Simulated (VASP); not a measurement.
**Si5Ge: relaxation of cell and atoms with PBE**

Crystal: Si5Ge.

```
Si Ge
1.0
     2.83720    0.00000    0.00000
     0.00000    3.68461    0.00000
     0.00000    0.00000    8.89583
Si Ge
5 1
Direct
  0.00000 0.00000 0.85139
  0.50000 0.50000 0.00000
  0.00000 0.00000 0.14861
  0.50000 0.50000 0.29963
  0.50000 0.50000 0.70037
  0.00000 0.00000 0.50000
```

* Program: VASP 6.6.1
* Task: relaxation of cell and atoms
* Functional: PBE
* Potentials or basis: VASP PAW PBE potentials, release 64 (Si, Ge_d)
* Cutoff: 600 eV
* k mesh: 6 × 6 × 2
* Occupations: gaussian, width 0.1 eV
* Spin: no spin polarisation
* Dipole correction: no
* Further INCAR settings: ALGO = Normal; EDIFF = 1e-06; IBRION = 2; EDIFFG = -0.04; NSW = 90; ISIF = 3

The relaxed volume is 15.60 Å³/atom. The relaxed cell is a = 3.029 Å, b = 3.461 Å, c = 8.927 Å, α = 90.00°, β = 90.00°, γ = 90.00° and the space group after relaxing (to 0.05 Å) is Pmmm (No. 47). The energy gained by relaxing is 40.8 meV/atom, the ionic steps are 19 and the pressure after relaxing is -0.2 GPa. The largest force after relaxing is 0.019 eV/Å.

Forces in eV/Å, atoms in the order of the input:
```
Si   0.000  0.000 -0.008
Si   0.000  0.000  0.000
Si   0.000  0.000  0.008
Si   0.000  0.000  0.019
Si   0.000  0.000 -0.019
Ge   0.000  0.000  0.000
```

Stress tensor (GPa, compression positive):
```
-0.26  0.00  0.00
 0.00 -0.01  0.00
 0.00  0.00 -0.20
```

Step by step:
```tsv
step	energy change (eV)	largest force (eV/Å)	pressure (GPa)	volume (Å³)
1	0.0000	0.3754	0.03	93.00
2	-0.0647	0.4192	-0.16	93.02
3	-0.1488	0.2772	0.40	92.90
4	-0.1558	0.2218	0.73	92.84
5	-0.1409	0.0980	1.50	92.67
6	-0.1544	0.1386	1.02	92.77
7	-0.1574	0.1857	0.83	92.81
8	-0.2004	0.0897	-0.58	94.74
9	-0.2010	0.1077	-0.72	94.96
10	-0.2125	0.1927	-0.93	95.15
11	-0.2150	0.1654	-0.89	95.09
12	-0.2329	0.1369	-0.34	94.18
13	-0.2270	0.1803	1.44	91.73
14	-0.2416	0.1331	0.52	93.03
15	-0.2418	0.1286	0.39	93.19
16	-0.2436	0.0738	-0.01	93.52
17	-0.2436	0.0684	-0.11	93.56
18	-0.2446	0.0427	-0.11	93.57
19	-0.2450	0.0186	-0.16	93.59
```

Final structure:
```yaml
crystal:
  lattice:
    - [3.02930, 0.00000, 0.00000]
    - [0.00000, 3.46062, 0.00000]
    - [0.00000, 0.00000, 8.92745]
  atoms:
    - { symbol: Si, position: [0.00000, 0.00000, 0.83880] }
    - { symbol: Si, position: [0.50000, 0.50000, 0.00000] }
    - { symbol: Si, position: [0.00000, 0.00000, 0.16120] }
    - { symbol: Si, position: [0.50000, 0.50000, 0.29928] }
    - { symbol: Si, position: [0.50000, 0.50000, 0.70072] }
    - { symbol: Ge, position: [0.00000, 0.00000, 0.50000] }
```

Levels at points of the mesh, in eV from the Fermi level:
```tsv
k point	band 14	band 15	band 16	band 17	band 18	band 19
(0.00, 0.00, 0.00)	-0.36	0.14	0.17	0.49	1.25	1.55
(0.50, 0.00, 0.00)	-2.64	-2.45	0.45	0.62	1.78	2.05
(0.00, 0.50, 0.00)	-3.36	-3.29	2.76	2.97	3.80	4.03
(0.50, 0.50, 0.00)	-5.20	-4.59	-4.12	-4.05	-0.89	-0.89
(0.00, 0.00, 0.50)	-1.32	-0.26	0.26	1.09	1.17	1.26
(0.50, 0.00, 0.50)	0.51	0.60	0.76	0.88	1.09	1.14
(0.00, 0.50, 0.50)	0.03	0.06	0.30	0.52	2.82	3.10
(0.50, 0.50, 0.50)	-4.25	-3.63	-2.96	-2.74	-2.68	-2.60
```

Wall time 10 min on 1 thread of Intel Xeon 6975P-C, on a shared host, peak memory 0.27 GiB.

Caveat: the k points lie up to 0.35 Å⁻¹ apart in the final cell; the bands computed are all filled at some k points, so no gap is given.

A second look at the settings:

There is a warning in the output of the VASP run above:

```
Your highest band is occupied at some k-points! Unless you are
performing a calculation for an insulator or semiconductor, without
unoccupied bands, you have included TOO FEW BANDS!! Please increase
the parameter NBANDS in file INCAR to ensure that the highest band
is unoccupied at all k-points. It is always recommended to include
a few unoccupied bands to accelerate the convergence of
molecular-dynamics runs (even for insulators or semiconductors),
since the presence of unoccupied bands improves wavefunction
prediction and helps to suppress 'band-crossings'.
```

With 21 bands the highest one wasn't always empty. A run without an empty band can't tell whether further states should be occupied, and if they should, its results are off.

The run was repeated with this line in the INCAR, and nothing else changed:

```
NBANDS = 30
```

The warning no longer appears.

|  | first run | second run |
| --- | --- | --- |
| relaxed volume per atom (Å³) | 15.60 | 15.60 |
| relaxed length of the first cell vector (Å) | 3.029 | 3.029 |
| relaxed length of the second cell vector (Å) | 3.461 | 3.461 |
| relaxed length of the third cell vector (Å) | 8.927 | 8.928 |

Here the values hardly move, which could only be known by checking.

Both runs used VASP 6.6.1, the later one in a build with local bug fixes. The second took 9.3 min on one core of an Intel Xeon 6975P-C, on a shared host.

Command line:

```sh
cat potpaw_PBE.64/Si/POTCAR potpaw_PBE.64/Ge_d/POTCAR > POTCAR
mpirun -np 1 vasp_std > vasp.out
```
